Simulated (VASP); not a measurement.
Write the native input for VASP 6.6.1 that does the following.

```
Task                   : single point
Functional             : PBE
Potentials or basis    : VASP PAW PBE potentials, release 64 (Si, B)
Cutoff                 : 520 eV
k mesh                 : 8 × 8 × 3
Occupations            : gaussian, width 0.15 eV
Spin                   : no spin polarisation
Further INCAR settings : PREC = Normal; LREAL = Auto; ALGO = Fast; EDIFF = 1e-05
```

The structure of SiB lies in POSCAR:

```
SiB
1.0
    3.4077140000      0.0000000000      0.0000000000
   -1.7038570000      2.9511670000      0.0000000000
    0.0000000000      0.0000000000      9.4996200000
Si B
4 4
Direct
    0.0000000000      0.0000000000      0.1438910000
    0.0000000000      0.0000000000      0.8561090000
    0.3333330000      0.6666670000      0.3437060000
    0.3333330000      0.6666670000      0.6562940000
    0.6666670000      0.3333330000      0.4094840000
    0.6666670000      0.3333330000      0.5905160000
    0.3333330000      0.6666670000      0.1014820000
    0.3333330000      0.6666670000      0.8985180000
```

The cell was built by a generator and needn't be a form met in nature.

One way to write it, as run:

INCAR

```
PREC = Normal
ENCUT = 520
EDIFF = 1E-5
ISMEAR = 0
SIGMA = 0.15
LREAL = Auto
LASPH = T
NELM = 80
ALGO = Fast
ISIF = 2
LWAVE = F
LCHARG = F
GGA = PE
```

KPOINTS

```
regular mesh
0
Gamma
  8 8 3
```

Potentials or basis: VASP PAW PBE potentials, release 64 (Si, B).

Launch:

```sh
$ cat potpaw_PBE.64/Si/POTCAR potpaw_PBE.64/B/POTCAR > POTCAR
$ mpirun -np 1 vasp_std > vasp.out
```

Results of the run:

```
Pressure               : 0.0 GPa
Largest force          : 0.055 eV/Å
Band gap on the k mesh : none (metal or under the smearing width)
```

Wall time 19 s on 1 thread of Intel(R) Xeon(R) Platinum 8488C (Sapphire Rapids) (shared host), peak memory 0.16 GiB.

Refining the calculation:

The output of the VASP run above holds a warning:

```
You have a (more or less) 'small supercell' and for smaller cells
it is recommended to use the reciprocal-space projection scheme!
The real-space optimization is not efficient for small cells and it
is also less accurate ...
Therefore, set LREAL=.FALSE. in the INCAR file.
```

LREAL = Auto evaluates the projectors on a real-space grid. That approximation is meant to save time in large cells, and LREAL = .FALSE. avoids its error.

The run was repeated with this line in the INCAR, and nothing else changed:

```
LREAL = .FALSE.
```

The warning no longer appears.

|  | first run | second run |
| --- | --- | --- |
| largest force on an atom (eV/Å) | 0.055 | 0.038 |

Here the changes are small in absolute terms, which could only be known by checking.

Both runs used VASP 6.6.1, the later one in a build with local bug fixes. The second took 9.3 s on one core of an Intel Xeon 6975P-C, on a shared host.
